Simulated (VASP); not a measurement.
# Ba5Na4Al2O10 in VASP: further runs, part 2 of 2

VASP 6.6.1. Earlier steps stand in the parts before.

**4. Single point, PBE**

File INCAR:

```
  ALGO = Normal
  EDIFF = 1E-6
  ENCUT = 970
  GGA = PE
  GGA_COMPAT = F
  ISIF = 2
  ISMEAR = -1
  ISYM = 0
  LASPH = T
  LCHARG = F
  LREAL = Auto
  LWAVE = F
  NBANDS = 92
  NELM = 120
  PREC = Accurate
  SIGMA = 0.2111
```

File KPOINTS:

```
k-points
0
Gamma
  1 1 1
```

File POSCAR:

```
Ba5Na4Al2O10
1.0
    6.9327090000     -0.0765500000      0.0671430000
   -0.0765500000      7.2143380000     -0.0554530000
    0.0671430000     -0.0554530000      6.7389310000
Ba O Al Na
5 10 2 4
Direct
    0.7078011809      0.9262560178      0.0932827151
    0.3840693522      0.6019393784      0.8502808199
    0.9519997886      0.7325058938      0.7270575300
    0.3793851801      0.1145543627      0.6328594734
    0.8875022160      0.1661859343      0.5637063130
    1.0354974584      0.1725165727      0.2314849574
    0.6559900660      0.3824030853      0.7184475189
    0.1029540865      0.4769541766      0.5257155614
    0.4573819014      0.5914959536      0.3186689747
    0.2047170535      0.8702873882      0.4714674671
    0.5832642916     -0.2014814339      0.7648450675
    0.6523777616      0.0394118184      0.4157513860
    0.4017162932      1.0404583380      0.1425304843
    0.0681892292      0.6738369086      0.1407016704
    0.0379698198      0.9619049417      0.9298826635
    0.1553780450     -0.0200620499      0.1438047000
    0.2166532527      0.6375166704      0.3707452210
    0.8701330320      0.3927929877      0.2478620433
    0.1152643755      0.3146004497      0.8933960509
    0.3962294037      0.3102805482      0.1700970015
    0.6503507340      0.6804801705      0.5072512491
```

Potentials or basis: VASP PAW PBE potentials, release 64 (Ba_sv, O, Al, Na_sv).

Started as:

```sh
$ cat potpaw_PBE.64/Ba_sv/POTCAR potpaw_PBE.64/O/POTCAR potpaw_PBE.64/Al/POTCAR potpaw_PBE.64/Na_sv/POTCAR > POTCAR
$ mpirun -np 1 vasp_gam > vasp.out
```

OUTCAR:

```text
EDIFF = 1E-6
   ENCUT = 970
   GGA = PE
   ISIF = 2
   ISMEAR = -1
   ISYM = 0
   LASPH = T
   LREAL = Auto
   NELM = 120
   PREC = Accurate

 ion  position               nearest neighbor table
   1  0.708  0.926  0.093-  13 2.31  12 2.34  15 2.53  11 2.54   6 3.01  16 3.14  14 3.15   3 3.28
                             9 3.31   2 3.60   5 3.81  16 3.87   4 4.15   5 4.15   4 4.46
   2  0.384  0.602  0.850-  11 2.04   7 2.62  19 2.77  14 2.96  21 2.98  20 3.04   8 3.07   9 3.21
                             3 3.29  17 3.47   1 3.60  17 3.68  16 3.71   4 3.79   4 4.00   3 4.10
   3  0.952  0.733  0.727-  15 2.21   8 2.51  21 2.60  11 2.62  10 2.62  14 2.96  17 3.07   7 3.22
                             1 3.28   2 3.29   5 3.38  16 3.60   4 4.05   2 4.10   5 4.23
   4  0.379  0.115  0.633-  10 2.38  12 2.43   7 2.76  11 2.87  19 2.90  15 3.25  13 3.34   5 3.48
                             5 3.56  16 3.78   2 3.79  16 3.88  17 3.99   2 4.00   3 4.05   1 4.15
   5  0.888  0.166  0.564-  12 2.11   6 2.45   7 2.47   8 2.68  18 2.71  19 2.93  15 3.10  10 3.14
                             3 3.38   4 3.48   4 3.56  16 3.61   1 3.81   1 4.15   3 4.23
   6  0.035  0.173  0.231-  16 1.72   5 2.45   1 3.01
   7  0.656  0.382  0.718-   5 2.47   2 2.62   4 2.76   3 3.22
   8  0.103  0.477  0.526-  17 1.74   3 2.51   5 2.68   2 3.07
   9  0.457  0.591  0.319-  17 1.74   2 3.21   1 3.31
  10  0.205  0.870  0.471-  17 1.80   4 2.38  16 2.39   3 2.62   5 3.14
  11  0.583  0.799  0.765-   2 2.04   1 2.54   3 2.62   4 2.87
  12  0.652  0.039  0.416-   5 2.11   1 2.34   4 2.43
  13  0.402  0.040  0.143-  16 1.75   1 2.31   4 3.34
  14  0.068  0.674  0.141-  17 1.90  16 2.28   3 2.96   2 2.96   1 3.15
  15  0.038  0.962  0.930-  16 1.67   3 2.21   1 2.53   5 3.10   4 3.25
  16  0.155  0.980  0.144-  15 1.67   6 1.72  13 1.75  14 2.28  10 2.39  17 2.97   1 3.14   3 3.60
                             5 3.61   2 3.71   4 3.78   1 3.87   4 3.88
  17  0.217  0.638  0.371-   9 1.74   8 1.74  10 1.80  14 1.90  16 2.97   3 3.07   2 3.47   2 3.68
                             4 3.99
  18  0.870  0.393  0.248-   5 2.71
  19  0.115  0.315  0.893-   2 2.77   4 2.90   5 2.93
  20  0.396  0.310  0.170-   2 3.04
  21  0.650  0.680  0.507-   3 2.60   2 2.98

IMPORTANT INFORMATION: All symmetrisations will be switched off!
NOSYMM: (Re-)initialisation of all symmetry stuff for point group C_1.

----------------------------------------------------------------------------------------

                                     Primitive cell

  volume of cell :     336.9542

  direct lattice vectors                    reciprocal lattice vectors
     6.932709000 -0.076550000  0.067143000     0.144274342  0.001519915 -0.001424963
    -0.076550000  7.214338000 -0.055453000     0.001519915  0.138637637  0.001125671
     0.067143000 -0.055453000  6.738931000    -0.001424963  0.001125671  0.148414949

  length of vectors
     6.933456725  7.214957222  6.739493619     0.144289384  0.138650538  0.148426058

  position of ions in fractional coordinates (direct lattice)
     0.707801181  0.926256018  0.093282715
     0.384069352  0.601939378  0.850280820
     0.951999789  0.732505894  0.727057530
     0.379385180  0.114554363  0.632859473
     0.887502216  0.166185934  0.563706313
     0.035497458  0.172516573  0.231484957
[... 13 lines left out ...]
     0.396229404  0.310280548  0.170097001
     0.650350734  0.680480170  0.507251249

  ion indices of the primitive-cell ions
   primitive index   ion index
                 1           1
                 2           2
                 3           3
                 4           4
                 5           5
                 6           6
[... 13 lines left out ...]
                20          20
                21          21

----------------------------------------------------------------------------------------

 KPOINTS: k-points

Automatic generation of k-mesh.
 Grid dimensions read from file:
 generate k-points for:    1    1    1

 Generating k-lattice:

  Cartesian coordinates                     Fractional coordinates (reciprocal lattice)
     0.144274342  0.001519915 -0.001424963     1.000000000 -0.000000000  0.000000000
     0.001519915  0.138637637  0.001125671     0.000000000  1.000000000  0.000000000
    -0.001424963  0.001125671  0.148414949     0.000000000  0.000000000  1.000000000

  Length of vectors
     0.144289384  0.138650538  0.148426058

  Shift w.r.t. Gamma in fractional coordinates (k-lattice)
     0.000000000  0.000000000  0.000000000

 Subroutine IBZKPT returns following result:
 ===========================================

 Found      1 irreducible k-points:

 Following reciprocal coordinates:
            Coordinates               Weight
  0.000000  0.000000  0.000000      1.000000
   k-points           NKPTS =      1   k-points in BZ     NKDIM =      1   number of bands    NBANDS=     92
   number of dos      NEDOS =    301   number of ions     NIONS =     21
   total plane-waves  NPLWV = 392000
   dimension x,y,z NGX =    70 NGY =   80 NGZ =   70
   dimension x,y,z NGXF=   140 NGYF=  160 NGZF=  140
   ions per type =               5  10   2   4
   NGX,Y,Z   is equivalent  to a cutoff of  16.78, 18.43, 17.27 a.u.
   NGXF,Y,Z  is equivalent  to a cutoff of  33.57, 36.87, 34.53 a.u.
 SYSTEM =  unknown system
   PREC   = accura    normal or accurate (medium, high low for compatibility)
   ISTART =      0    job   : 0-new  1-cont  2-samecut
   ICHARG =      2    charge: 1-file 2-atom 10-const
   ISPIN  =      1    spin polarized calculation?
   LNONCOLLINEAR =      F non collinear calculations
   LSORBIT =      F    spin-orbit coupling
   LASPH  =      T    aspherical Exc in radial PAW
   ENCUT  =  970.0 eV  71.29 Ry    8.44 a.u.  17.61 18.32 17.11*2*pi/ulx,y,z
   NELM   =    120;   NELMIN=  2; NELMDL= -5     # of ELM steps
   EDIFF  = 0.1E-05   stopping-criterion for ELM
   LREAL  =      T    real-space projection
   EDIFFG = 0.1E-04   stopping-criterion for IOM
   NSW    =      0    number of steps for IOM
   IBRION =     -1    ionic relax: 0-MD 1-quasi-New 2-CG
   NFREE  =      0    steps in history (QN), initial steepest desc. (CG)
   ISIF   =      2    stress and relaxation
   ISYM   =      0    0-nonsym 1-usesym 2-fastsym
   POTIM  = 0.5000    time-step for ionic-motion
   TEBEG  =    0.0;   TEEND  =   0.0 temperature during run
   PSTRESS=    0.0 pullay stress
   NELECT =     152.0000    total number of electrons
   NUPDOWN=      -1.0000    fix difference up-down
   EMIN   =  10.00;   EMAX   =-10.00  energy-range for DOS
   EFERMI =   0.00;   METHOD = LEGACY
   ISMEAR =    -1;   SIGMA  =   0.21  broadening in eV -4-tet -1-fermi 0-gaus
   EFERMI_NEDOS =   21; number of points for ismear=-14 and -15
   IALGO  =     38    algorithm
   IMIX   =      4    mixing-type and parameters
     AMIX     =   0.40;   BMIX     =  1.00
     AMIX_MAG =   1.60;   BMIX_MAG =  1.00
  volume/ion in A,a.u.               =      16.05       108.28
  Fermi-wavevector in a.u.,A,eV,Ry     =   1.255545  2.372637 21.448142  1.576394
  Thomas-Fermi vector in A             =   2.389297
   LORBIT       =      0    0 simple, 1 ext, 2 COOP (PROOUT), +10 PAW based schemes
   GGA     = PE    functional components
   LHFCALC =     F    Hartree Fock is set to
   AEXX    =    0.0000 exact exchange contribution
   IVDW    =     0    specifies the selected vdW correction
   LEPSILON=     F    determine dielectric tensor
   LRPA    =     F    only Hartree local field effects (RPA)
 non-spin polarized calculation
  energy-cutoff  :      970.00
  volume of cell :      336.95
 maximum number of plane-waves:     11565
 NGX is ok and might be reduce to    70
   NGX = 35   NGY = 37   NGZ = 35

 number of electron     151.9999997 magnetization

 Free energy of the ion-electron system (eV)
  ---------------------------------------------------
  ext. energy  EPLUGINS =         0.00000000
  ---------------------------------------------------
  free energy    TOTEN  =      -107.06665206 eV

  energy without entropy =     -106.97540653  energy(sigma->0) =     -107.02102929

 E-fermi :   3.6625     XC(G=0):  -9.6299

 val. band max:        2.6786974297   @ k =   0.0000   0.0000   0.0000
 cond. band min:       4.4968624982   @ k =   0.0000   0.0000   0.0000
 fundamental gap:      1.8181650685
 Fermi energy:         3.6624614402

 k-point     1 :       0.0000    0.0000    0.0000
  band No.  band energies     occupation
      1     -50.6372      2.00000
      2     -48.8688      2.00000
      3     -48.2427      2.00000
      4     -47.8123      2.00000
      5     -23.9553      2.00000
      6     -23.5647      2.00000
[... 80 lines left out ...]
     87       7.8567      0.00000
     88       8.2595      0.00000
 [bands above 88 left out]

------------------------ aborting loop because EDIFF is reached ----------------------------------------

  FORCE on cell =-STRESS in cart. coord.  units (eV):
  Direction    XX          YY          ZZ          XY          YZ          ZX
  --------------------------------------------------------------------------------------
  -------------------------------------------------------------------------------------
  Total       35.9222706     28.7615762     35.8176288      4.9526048     12.0908699      2.4718685
  in kB      170.8061243    136.7578739    170.3085648     23.5490468     57.4906482     11.7534407
  external PRESSURE =     159.2908543 kB  Pullay stress =       0.0000000 kB

 VOLUME and BASIS-vectors are now :
 -----------------------------------------------------------------------------
  energy-cutoff  :      970.00
  volume of cell :      336.95
      direct lattice vectors                 reciprocal lattice vectors
     6.932709000 -0.076550000  0.067143000     0.144274342  0.001519915 -0.001424963
    -0.076550000  7.214338000 -0.055453000     0.001519915  0.138637637  0.001125671
     0.067143000 -0.055453000  6.738931000    -0.001424963  0.001125671  0.148414949

 POSITION                                       TOTAL-FORCE (eV/Angst)
 -----------------------------------------------------------------------------------
      4.84234      6.62297      0.62479         0.213440     -0.799035      0.708771
      2.67365      4.26604      5.72239        -1.223715     -1.885735      1.027738
      6.59268      5.17135      4.92289        -1.107575     -1.879845      0.035635
      2.66389      0.76230      4.28392         1.493139      0.297700     -0.237491
      6.17792      1.09972      3.84915         2.518033      0.260192      3.350906
      0.24843      1.22904      1.55278         0.472412      0.235221     -0.477000
[... 13 lines left out ...]
      2.73461      2.19870      1.15567         0.307345      1.378745      1.210932
      4.49066      4.83130      3.42426         0.136617     -0.364541     -1.521259
 -----------------------------------------------------------------------------------
    total drift:                               -0.022530     -0.001929      0.086751

  FREE ENERGIE OF THE ION-ELECTRON SYSTEM (eV)
  ---------------------------------------------------
  free  energy   TOTEN  =      -107.0666520556 eV

  energy  without entropy=     -106.9754065258  energy(sigma->0) =     -107.02102929
```

It took 95 s on 1 thread of AMD EPYC 9R45 (Zen 5), shared host; peak memory 0.73 GiB.

Results:

* Free energy: -107.0667 eV
* Pressure: 15.9 GPa
* Largest force: 4.200 eV/Å

Forces in eV/Å, atoms in the order of the input:
```
Ba   0.213 -0.799  0.709
Ba  -1.224 -1.886  1.028
Ba  -1.108 -1.880  0.036
Ba   1.493  0.298 -0.237
Ba   2.518  0.260  3.351
O    0.472  0.235 -0.477
O   -0.427  0.326  0.705
O    0.536 -0.466  0.871
O   -0.630 -1.229 -2.120
O   -1.482 -1.197 -0.463
O    1.373  3.448 -0.056
O   -1.920 -0.822  0.079
O   -2.265 -0.884 -1.820
O    0.796 -0.394  0.854
O    1.282  2.583 -2.732
Al   1.978 -1.205  2.399
Al   0.296  1.110 -2.102
Na  -0.760  2.110 -0.530
Na  -1.587 -0.623  0.817
Na   0.307  1.379  1.211
Na   0.137 -0.365 -1.521
```

Levels at points of the mesh, in eV from the Fermi level:
```tsv
k point	band 72	band 73	band 74	band 75	band 76	band 77	band 78	band 79	band 80	band 81
(0.00, 0.00, 0.00)	-1.47	-1.37	-1.30	-1.17	-0.98	0.83	2.35	2.60	3.16	3.33
```

Caveat: the k points lie up to 0.93 Å⁻¹ apart; the atoms stand as in a frame of molecular dynamics; spin-orbit coupling is left out, which moves the levels of the heavy elements.

**5. Single point, PBE**

File INCAR:

```
SYSTEM = Ba5Na4Al2O10
  ALGO = Normal
  EDIFF = 1E-6
  ENCUT = 970
  GGA = PE
  GGA_COMPAT = .False.
  ISIF = 2
  ISMEAR = -1
  ISYM = 0
  LASPH = .True.
  LCHARG = .False.
  LREAL = Auto
  LWAVE = .False.
  NBANDS = 92
  NELM = 120
  PREC = Accurate
  SIGMA = 0.1172
```

File KPOINTS:

```
k-points
0
Gamma
  1 1 1
  0 0 0
```

File POSCAR:

```
Ba5Na4Al2O10
1.0
    6.9327090000     -0.0765500000      0.0671430000
   -0.0765500000      7.2143380000     -0.0554530000
    0.0671430000     -0.0554530000      6.7389310000
Ba O Al Na
5 10 2 4
Direct
    0.7043811048      0.9931297472      0.1589869021
    0.4036494530      0.6485759236      0.8742280112
    0.9673661356      0.7101502069      0.7330486237
    0.4011873599      0.0909322433      0.6683145358
    0.9519858764      0.1613845177      0.6042764153
    0.1851377010      0.1073980965      0.3411155042
    0.7401368571      0.4294283779      0.8483578601
    0.0452505878      0.4721673218      0.4537666040
    0.4441944400      0.6171677685      0.2389735489
    0.2629323518      0.7873120518      0.5701004727
    0.6624572463      0.8591490780      0.7094790000
    0.6719365913      0.2152864094      0.3925698955
    0.3988126683     -0.0397010990     -0.0156575314
    0.0780748513      0.7659206764      0.1671507572
    1.0212821714      0.1059792557      0.9869623118
    0.1767050098     -0.0071787959      0.1296047414
    0.2071136643      0.6462678994      0.3523977707
    0.7266074465      0.5286155390      0.1733246287
    0.0380455345      0.3452392548      0.1336318863
    0.3815098633      0.3443562108      0.2839254280
    0.6737826562      0.4820187494      0.5330481343
```

Started as:

```sh
$ cat potpaw_PBE.64/Ba_sv/POTCAR potpaw_PBE.64/O/POTCAR potpaw_PBE.64/Al/POTCAR potpaw_PBE.64/Na_sv/POTCAR > POTCAR
$ mpirun -np 1 vasp_gam > vasp.out
```

Run time: 83 s. Hardware: 1 thread of AMD EPYC 9R45 (Zen 5), shared host; peak memory 0.73 GiB.

Results (log left out):

| Property | Result |
| --- | --- |
| Free energy | -112.3995 eV |
| Pressure | 13.8 GPa |
| Largest force | 3.414 eV/Å |

Forces on the atoms (eV/Å):
```
Ba   0.345 -1.738 -1.191
Ba   1.422 -1.387 -1.048
Ba  -2.263 -0.368  2.529
Ba   1.776  0.866 -1.162
Ba  -1.683  0.033  1.638
O    0.809  1.578  1.490
O    0.007  0.137  0.398
O    0.787  0.894 -1.299
O   -0.900 -0.210  1.287
O   -0.200 -0.422 -1.536
O    0.666 -0.024 -0.816
O   -1.059  1.795  0.570
O   -1.554  1.033  2.277
O   -0.485 -1.326 -0.123
O   -0.480 -0.490 -2.533
Al   1.481 -2.140 -1.822
Al   0.924  2.604  0.926
Na   0.741 -0.284 -0.611
Na  -0.684  0.967  0.390
Na   0.552 -2.232  0.186
Na  -0.201  0.716  0.450
```

Stress tensor (GPa, compression positive):
```
11.00 -2.29  2.20
-2.29 15.95  1.28
 2.20  1.28 14.46
```

Levels at points of the mesh, in eV from the Fermi level:
```csv
k point,band 74,band 75,band 76,band 77,band 78,band 79
"(0.00, 0.00, 0.00)",-1.27,-1.13,-0.88,0.87,2.42,2.82
```

Caveat: the k points lie up to 0.93 Å⁻¹ apart; the atoms stand as in a frame of molecular dynamics; spin-orbit coupling is left out, which moves the levels of the heavy elements.

**6. Summary**

| cell | smearing | pressure (GPa) | largest force (eV/Å) |
| --- | --- | --- | --- |
| as given, atomic positions A | fermi-dirac 0.05 eV | 7.2 | 1.41 |
| as given, atomic positions B | fermi-dirac 0.293 eV | 13.5 | 6.96 |
| as given, atomic positions C | fermi-dirac 0.2111 eV | 15.9 | 4.20 |
| as given, atomic positions D | fermi-dirac 0.1172 eV | 13.8 | 3.41 |

Alike in all rows: task single point; level PBE; potentials or basis VASP PAW PBE potentials, release 64 (Ba_sv, O, Al, Na_sv); no spin polarisation; k mesh 1 × 1 × 1; cutoff (eV) 970.

Caveats: all runs use coarse meshes; the atoms stand as in a frame of molecular dynamics; spin-orbit coupling is left out, which moves the levels of the heavy elements.

Total energies depend on the potentials used, so only differences within one code and one set of settings carry meaning.

Checking the settings:

A setting needs another look in the VASP runs behind these results. LREAL evaluates the projectors on a real-space grid. That approximation is meant to save time in large cells, and LREAL = .FALSE. avoids its error.

The runs in the next table were repeated with the change shown and all else as before.

| run | change | quantity | first run | second run |
| --- | --- | --- | --- | --- |
| step 4: Ba5Na4Al2O10, PBE, 1×1×1 mesh, SIGMA 0.2111 | LREAL Auto → .FALSE. | largest force on an atom, counting any that are held fixed (eV/Å) | 4.200 | 4.167 |
| step 5: Ba5Na4Al2O10, PBE, 1×1×1 mesh, SIGMA 0.1172 | LREAL Auto → .FALSE. | largest force on an atom, counting any that are held fixed (eV/Å) | 3.414 | 3.444 |
| Ba5Na4Al2O10, PBE, 1×1×1 mesh, SIGMA 0.05, LELF .TRUE., LVHAR .TRUE.; its input isn't in this part, but step 6 uses its results | LREAL Auto → .FALSE. | pressure (GPa) | 7.25 | 7.37 |
| Ba5Na4Al2O10, PBE, 1×1×1 mesh, SIGMA 0.293; its input isn't in this part, but step 6 uses its results | LREAL Auto → .FALSE. | pressure (GPa) | 13.54 | 13.65 |

As far as this setting goes, the second runs' values are the better ones. The other settings and the input cells are as before, and weren't tested. What the text above works out from the first values needs another look.

All runs used VASP 6.6.1, the later ones in a build with local bug fixes that don't change this comparison. The second runs took 88 s to 120 s each on one core of an Intel Xeon, on a shared host.
